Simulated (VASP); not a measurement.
# Hf3SnS4 (P1) in VASP: relaxation of cell and atoms with PBE

Aim: the relaxation of cell and atoms of Hf3SnS4 with PBE.

Program: VASP 6.6.1. These are calculated values, not measurements. Logs are shortened: lines on timing, memory, paths and dates and some standing lists are left out, and cuts for length are marked.

**1. Starting point**

The typed cell holds 8 atoms: a = 3.722 Å, b = 3.602 Å, c = 17.781 Å, α = 90.68°, β = 88.73°, γ = 120.10°.

The cell was built by a generator and needn't be a form met in nature.

**2. Relaxation of cell and atoms, PBE**

The input, INCAR:

```
PREC = Normal
ENCUT = 520
EDIFF = 1E-5
ISMEAR = 0
SIGMA = 0.15
LREAL = Auto
LASPH = T
NELM = 80
ALGO = Fast
ISIF = 3
LWAVE = F
LCHARG = F
GGA = PE
IBRION = 2
NSW = 110
EDIFFG = -0.03
ISYM = 0
KPAR = 4
```

The input, KPOINTS:

```
regular mesh
0
Gamma
  7 7 2
```

The input, POSCAR:

```
Hf3SnS4
1.0
    3.7221312000      0.0321704700      0.0408271200
   -1.8332046400      3.1004517000     -0.0215551800
    0.1977940800     -0.0063864200     17.7800926800
Hf Sn S
3 1 4
Direct
    0.6786560200      0.3270693700      0.0045099400
    0.3123417600      0.6567444400      0.3744406600
    0.3372763300      0.6535228900      0.6315641900
    0.0164762200      0.0042885400      0.4994421600
    0.0053226200      0.0182993600      0.9204928500
    0.3582795200      0.6815255200      0.0847257800
    0.6745215900      0.3492087100      0.2935872900
    0.6756470200      0.3446973900      0.7045464100
```

Potentials or basis: VASP PAW PBE potentials, release 64 (Hf_pv, Sn_d, S).

The run is started by

```
$ cat potpaw_PBE.64/Hf_pv/POTCAR potpaw_PBE.64/Sn_d/POTCAR potpaw_PBE.64/S/POTCAR > POTCAR
$ mpirun -np 4 vasp_std > vasp.out
```

OUTCAR:

```text
PREC = Normal
   ENCUT = 520
   EDIFF = 1E-5
   ISMEAR = 0
   LREAL = Auto
   LASPH = T
   NELM = 80
   ISIF = 3
   GGA = PE
   IBRION = 2
   NSW = 110
   EDIFFG = -0.03
   ISYM = 0

 ion  position               nearest neighbor table
   1  0.679  0.327  0.005-   6 2.47   5 2.49   6 2.55   5 2.62   6 2.63   5 2.66
   2  0.312  0.657  0.374-   7 2.53   7 2.55   7 2.59   4 2.99   4 3.02   4 3.21
   3  0.337  0.654  0.632-   8 2.45   8 2.48   8 2.51   4 3.10   4 3.18   4 3.20
   4  0.016  0.004  0.499-   2 2.99   2 3.02   3 3.10   3 3.18   3 3.20   2 3.21
   5  0.005  0.018  0.920-   1 2.49   1 2.62   1 2.66
   6  0.358  0.682  0.085-   1 2.47   1 2.55   1 2.63
   7  0.675  0.349  0.294-   2 2.53   2 2.55   2 2.59
   8  0.676  0.345  0.705-   3 2.45   3 2.48   3 2.51

IMPORTANT INFORMATION: All symmetrisations will be switched off!
NOSYMM: (Re-)initialisation of all symmetry stuff for point group C_1.

----------------------------------------------------------------------------------------

                                     Primitive cell

  volume of cell :     206.2108

  direct lattice vectors                    reciprocal lattice vectors
     3.722131200  0.032170470  0.040827120     0.267329309  0.158043568 -0.002917129
    -1.833204640  3.100451700 -0.021555180    -0.002775096  0.320893833  0.000146133
     0.197794080 -0.006386420 17.780092680    -0.000617213  0.000026123  0.056249552

  length of vectors
     3.722494119  3.601930680 17.781193970     0.310565997  0.320905866  0.056252944

  position of ions in fractional coordinates (direct lattice)
     0.678656020  0.327069370  0.004509940
     0.312341760  0.656744440  0.374440660
     0.337276330  0.653522890  0.631564190
     0.016476220  0.004288540  0.499442160
     0.005322620  0.018299360  0.920492850
     0.358279520  0.681525520  0.084725780
     0.674521590  0.349208710  0.293587290
     0.675647020  0.344697390  0.704546410

  ion indices of the primitive-cell ions
   primitive index   ion index
                 1           1
                 2           2
                 3           3
                 4           4
                 5           5
                 6           6
                 7           7
                 8           8

----------------------------------------------------------------------------------------

 KPOINTS: regular mesh

Automatic generation of k-mesh.
 Grid dimensions read from file:
 generate k-points for:    7    7    2

 Generating k-lattice:

  Cartesian coordinates                     Fractional coordinates (reciprocal lattice)
     0.038189901  0.022577653 -0.000416733     0.142857143  0.000000000  0.000000000
    -0.000396442  0.045841976  0.000020876    -0.000000000  0.142857143  0.000000000
    -0.000308606  0.000013061  0.028124776     0.000000000 -0.000000000  0.500000000

  Length of vectors
     0.044366571  0.045843695  0.028126472

  Shift w.r.t. Gamma in fractional coordinates (k-lattice)
     0.000000000  0.000000000  0.000000000

 Subroutine IBZKPT returns following result:
 ===========================================

 Found     50 irreducible k-points:

 Following reciprocal coordinates:
            Coordinates               Weight
  0.000000  0.000000  0.000000      1.000000
  0.142857 -0.000000 -0.000000      2.000000
  0.285714  0.000000  0.000000      2.000000
  0.428571 -0.000000  0.000000      2.000000
 -0.000000  0.142857  0.000000      2.000000
  0.142857  0.142857 -0.000000      2.000000
[... 16 lines left out ...]
 -0.428571  0.428571  0.000000      2.000000
 -0.285714  0.428571 -0.000000      2.000000
 [... further k-points ...]
   k-points           NKPTS =     50   k-points in BZ     NKDIM =     50   number of bands    NBANDS=     40
   number of dos      NEDOS =    301   number of ions     NIONS =      8
   total plane-waves  NPLWV =  48000
   dimension x,y,z NGX =    24 NGY =   20 NGZ =  100
   dimension x,y,z NGXF=    48 NGYF=   40 NGZF=  200
   ions per type =               3   1   4
   NGX,Y,Z   is equivalent  to a cutoff of  10.72,  9.23,  9.35 a.u.
   NGXF,Y,Z  is equivalent  to a cutoff of  21.44, 18.46, 18.70 a.u.
 SYSTEM =  unknown system
   PREC   = normal    normal or accurate (medium, high low for compatibility)
   ISTART =      0    job   : 0-new  1-cont  2-samecut
   ICHARG =      2    charge: 1-file 2-atom 10-const
   ISPIN  =      1    spin polarized calculation?
   LNONCOLLINEAR =      F non collinear calculations
   LSORBIT =      F    spin-orbit coupling
   LASPH  =      T    aspherical Exc in radial PAW
   ENCUT  =  520.0 eV  38.22 Ry    6.18 a.u.   6.92  6.70 33.06*2*pi/ulx,y,z
   NELM   =     80;   NELMIN=  2; NELMDL= -5     # of ELM steps
   EDIFF  = 0.1E-04   stopping-criterion for ELM
   LREAL  =      T    real-space projection
   EDIFFG = -.3E-01   stopping-criterion for IOM
   NSW    =    110    number of steps for IOM
   IBRION =      2    ionic relax: 0-MD 1-quasi-New 2-CG
   NFREE  =      1    steps in history (QN), initial steepest desc. (CG)
   ISIF   =      3    stress and relaxation
   ISYM   =      0    0-nonsym 1-usesym 2-fastsym
   POTIM  = 0.5000    time-step for ionic-motion
   TEBEG  =    0.0;   TEEND  =   0.0 temperature during run
   PSTRESS=    0.0 pullay stress
   NELECT =      68.0000    total number of electrons
   NUPDOWN=      -1.0000    fix difference up-down
   EMIN   =  10.00;   EMAX   =-10.00  energy-range for DOS
   EFERMI =   0.00;   METHOD = LEGACY
   ISMEAR =     0;   SIGMA  =   0.15  broadening in eV -4-tet -1-fermi 0-gaus
   EFERMI_NEDOS =   21; number of points for ismear=-14 and -15
   IALGO  =     68    algorithm
   IMIX   =      4    mixing-type and parameters
     AMIX     =   0.40;   BMIX     =  1.00
     AMIX_MAG =   1.60;   BMIX_MAG =  1.00
  volume/ion in A,a.u.               =      25.78       173.95
  Fermi-wavevector in a.u.,A,eV,Ry     =   1.131030  2.137336 17.404957  1.279228
  Thomas-Fermi vector in A             =   2.267728
   LORBIT       =      0    0 simple, 1 ext, 2 COOP (PROOUT), +10 PAW based schemes
   GGA     = PE    functional components
   LHFCALC =     F    Hartree Fock is set to
   AEXX    =    0.0000 exact exchange contribution
   IVDW    =     0    specifies the selected vdW correction
   LEPSILON=     F    determine dielectric tensor
   LRPA    =     F    only Hartree local field effects (RPA)
 conjugate gradient relaxation of ions
 non-spin polarized calculation
 RMM-DIIS sequential band-by-band and
 Gauss-broadening in eV      SIGMA  =   0.15
  energy-cutoff  :      520.00
  volume of cell :      206.21
 maximum number of plane-waves:      5587
   NGX = 13   NGY = 13   NGZ = 67

--------------------------------------- Ionic step        1  -------------------------------------------

 number of electron      68.0000020 magnetization

 Free energy of the ion-electron system (eV)
  ---------------------------------------------------
  ext. energy  EPLUGINS =         0.00000000
  ---------------------------------------------------
  free energy    TOTEN  =       -59.66958524 eV

  energy without entropy =      -59.59904119  energy(sigma->0) =      -59.63431322

------------------------ aborting loop because EDIFF is reached ----------------------------------------

  FORCE on cell =-STRESS in cart. coord.  units (eV):
  Direction    XX          YY          ZZ          XY          YZ          ZX
  --------------------------------------------------------------------------------------
  -------------------------------------------------------------------------------------
  Total       -4.2557889     -2.1904717     -3.1642105     -1.3406688     -0.2153999     -2.0961618
  in kB      -33.0658228    -17.0191120    -24.5846833    -10.4164746     -1.6735733    -16.2863610
  external PRESSURE =     -24.8898727 kB  Pullay stress =       0.0000000 kB
[... 107 lines left out ...]
  FREE ENERGIE OF THE ION-ELECTRON SYSTEM (eV)
  ---------------------------------------------------
  free  energy   TOTEN  =       -59.8459672155 eV

  energy  without entropy=      -59.7751277529  energy(sigma->0) =      -59.81054748

 E-fermi :   4.2762     XC(G=0):  -9.3924

 val. band max:        4.2758269864   @ k =   0.4286   0.4286   0.5000
 cond. band min:       4.2771909455   @ k =  -0.4286   0.1429   0.5000
 fundamental gap:      0.0013639591
 Fermi energy:         4.2761744092

 k-point     1 :       0.0000    0.0000    0.0000
  band No.  band energies     occupation
      1     -27.4563      2.00000
      2     -27.3483      2.00000
      3     -27.3442      2.00000
      4     -27.2342      2.00000
      5     -27.2143      2.00000
      6     -27.1524      2.00000
[... 1021 lines left out ...]
     39       6.4536      0.00000
     40       6.8995      0.00000

 [... further k-points ...]

[... ionic steps 4 to 13 ...]

--------------------------------------- Ionic step       14  -------------------------------------------

 number of electron      67.9999988 magnetization

------------------------ aborting loop because EDIFF is reached ----------------------------------------

  FORCE on cell =-STRESS in cart. coord.  units (eV):
  Direction    XX          YY          ZZ          XY          YZ          ZX
  --------------------------------------------------------------------------------------
  -------------------------------------------------------------------------------------
  Total        0.0226817      0.1170674      0.1304371     -0.0116474     -0.0569835     -0.0694394
  in kB        0.1842302      0.9508697      1.0594635     -0.0946048     -0.4628431     -0.5640155
  external PRESSURE =       0.7315211 kB  Pullay stress =       0.0000000 kB
[... 69 lines left out ...]
  energy  without entropy=      -59.8536284704  energy(sigma->0) =      -59.88870369

--------------------------------------- Ionic step       16  -------------------------------------------

 number of electron      67.9999988 magnetization

 Free energy of the ion-electron system (eV)
  ---------------------------------------------------
  ext. energy  EPLUGINS =         0.00000000
  ---------------------------------------------------
  free energy    TOTEN  =       -59.92401137 eV

  energy without entropy =      -59.85409901  energy(sigma->0) =      -59.88905519

 E-fermi :   4.3315     XC(G=0):  -9.4303

 val. band max:        4.3309875022   @ k =   0.2857   0.1429   0.0000
 cond. band min:       4.3328486325   @ k =   0.0000   0.4286   0.0000
 fundamental gap:      0.0018611303
 Fermi energy:         4.3314752578

 k-point     1 :       0.0000    0.0000    0.0000
  band No.  band energies     occupation
      1     -27.4001      2.00000
      2     -27.2931      2.00000
      3     -27.2926      2.00000
      4     -27.1734      2.00000
      5     -27.1638      2.00000
      6     -27.0890      2.00000
[... 1021 lines left out ...]
     39       6.5297      0.00000
     40       6.9744      0.00000

 [... further k-points ...]

------------------------ aborting loop because EDIFF is reached ----------------------------------------

  FORCE on cell =-STRESS in cart. coord.  units (eV):
  Direction    XX          YY          ZZ          XY          YZ          ZX
  --------------------------------------------------------------------------------------
  -------------------------------------------------------------------------------------
  Total       -0.0191200      0.0425752      0.0791030      0.0086864     -0.0326467     -0.0228565
  in kB       -0.1551196      0.3454103      0.6417581      0.0704719     -0.2648609     -0.1854334
  external PRESSURE =       0.2773496 kB  Pullay stress =       0.0000000 kB
[... 23 lines left out ...]
  FREE ENERGIE OF THE ION-ELECTRON SYSTEM (eV)
  ---------------------------------------------------
  free  energy   TOTEN  =       -59.9240113672 eV

  energy  without entropy=      -59.8540990103  energy(sigma->0) =      -59.88905519

 reached required accuracy - stopping structural energy minimisation
```

It took 8.4 min on 4 MPI ranks of Intel Xeon Platinum 8375C at 2.90GHz (Ice Lake), shared host; peak memory 0.39 GiB.

What came out:

```
Free energy                            : -59.9240 eV
Relaxed volume                         : 24.69 Å³/atom
Relaxed cell                           : a = 3.616 Å, b = 3.619 Å, c = 17.421 Å, α = 89.72°, β = 90.29°, γ = 120.00°
Space group after relaxing (to 0.05 Å) : Cm (No. 8)
Energy gained by relaxing              : 31.8 meV/atom
Ionic steps                            : 16
Pressure after relaxing                : 0.0 GPa
Largest force after relaxing           : 0.024 eV/Å
Band gap on the k mesh                 : none (metal or under the smearing width)
```

Forces on the atoms (eV/Å):
```
Hf   0.009 -0.013  0.005
Hf   0.000 -0.001  0.009
Hf  -0.003 -0.013  0.010
Sn  -0.008  0.003 -0.002
S   -0.006  0.005  0.014
S   -0.004  0.007 -0.022
S    0.015  0.010  0.003
S   -0.003  0.002 -0.017
```

Step by step:
```
step  energy change (eV)  largest force (eV/Å)  pressure (GPa)  volume (Å³)
   1              0.0000                1.0002           -2.49       206.21
   2             -0.1528                0.7283            2.59       194.44
   3             -0.1764                0.7472            1.07       197.41
   4             -0.2256                0.3947           -0.46       199.12
   5             -0.2267                0.4016           -0.29       198.89
   6             -0.2432                0.1541           -0.14       198.02
   7             -0.2467                0.1586           -0.04       197.46
   8             -0.2509                0.0725            0.13       197.10
   9             -0.2513                0.0802            0.16       196.97
  10             -0.2506                0.1344            0.31       196.71
  11             -0.2513                0.0939            0.23       196.90
  12             -0.2531                0.0812           -0.23       197.74
  13             -0.2531                0.0774           -0.17       197.65
  14             -0.2541                0.0481            0.07       197.25
  15             -0.2542                0.0407            0.05       197.34
  16             -0.2544                0.0237            0.03       197.48
```

Final structure:
```yaml
crystal:
  lattice:
    - [3.61636, -0.00113, -0.00931]
    - [-1.80851, 3.13522, 0.00880]
    - [-0.04286, 0.02371, 17.42103]
  atoms:
    - { symbol: Hf, position: [0.68064, 0.34328, 0.00322] }
    - { symbol: Hf, position: [0.33283, 0.67024, 0.37464] }
    - { symbol: Hf, position: [0.34017, 0.66739, 0.62674] }
    - { symbol: Sn, position: [0.00544, 0.00187, 0.50073] }
    - { symbol: S, position: [0.01258, 0.01004, 0.91947] }
    - { symbol: S, position: [0.34864, 0.67419, 0.08697] }
    - { symbol: S, position: [0.66418, 0.33652, 0.29579] }
    - { symbol: S, position: [0.67405, 0.33182, 0.70575] }
```

A second look at the settings:

The output of the VASP run above holds a warning:

```
You have a (more or less) 'small supercell' and for smaller cells
it is recommended to use the reciprocal-space projection scheme!
The real-space optimization is not efficient for small cells and it
is also less accurate ...
Therefore, set LREAL=.FALSE. in the INCAR file.
```

LREAL = Auto evaluates the projectors on a real-space grid. That approximation is meant to save time in large cells, and LREAL = .FALSE. avoids its error.

So the calculation was run again with this line in the INCAR, and nothing else changed:

```
LREAL = .FALSE.
```

The warning no longer appears.

|  | first run | second run |
| --- | --- | --- |
| energy per atom, σ → 0 (eV) | -7.4861 | -7.4854 |
| relaxed volume per atom (Å³) | 24.69 | 24.69 |
| relaxed length of the first cell vector (Å) | 3.616 | 3.619 |
| relaxed length of the second cell vector (Å) | 3.619 | 3.619 |
| relaxed length of the third cell vector (Å) | 17.421 | 17.419 |

Here the values hardly move, which could only be known by checking.

Both runs used VASP 6.6.1, the later one in a build with local bug fixes. The second took 38 min on one core of an Intel Xeon Platinum 8375C, on a shared host.
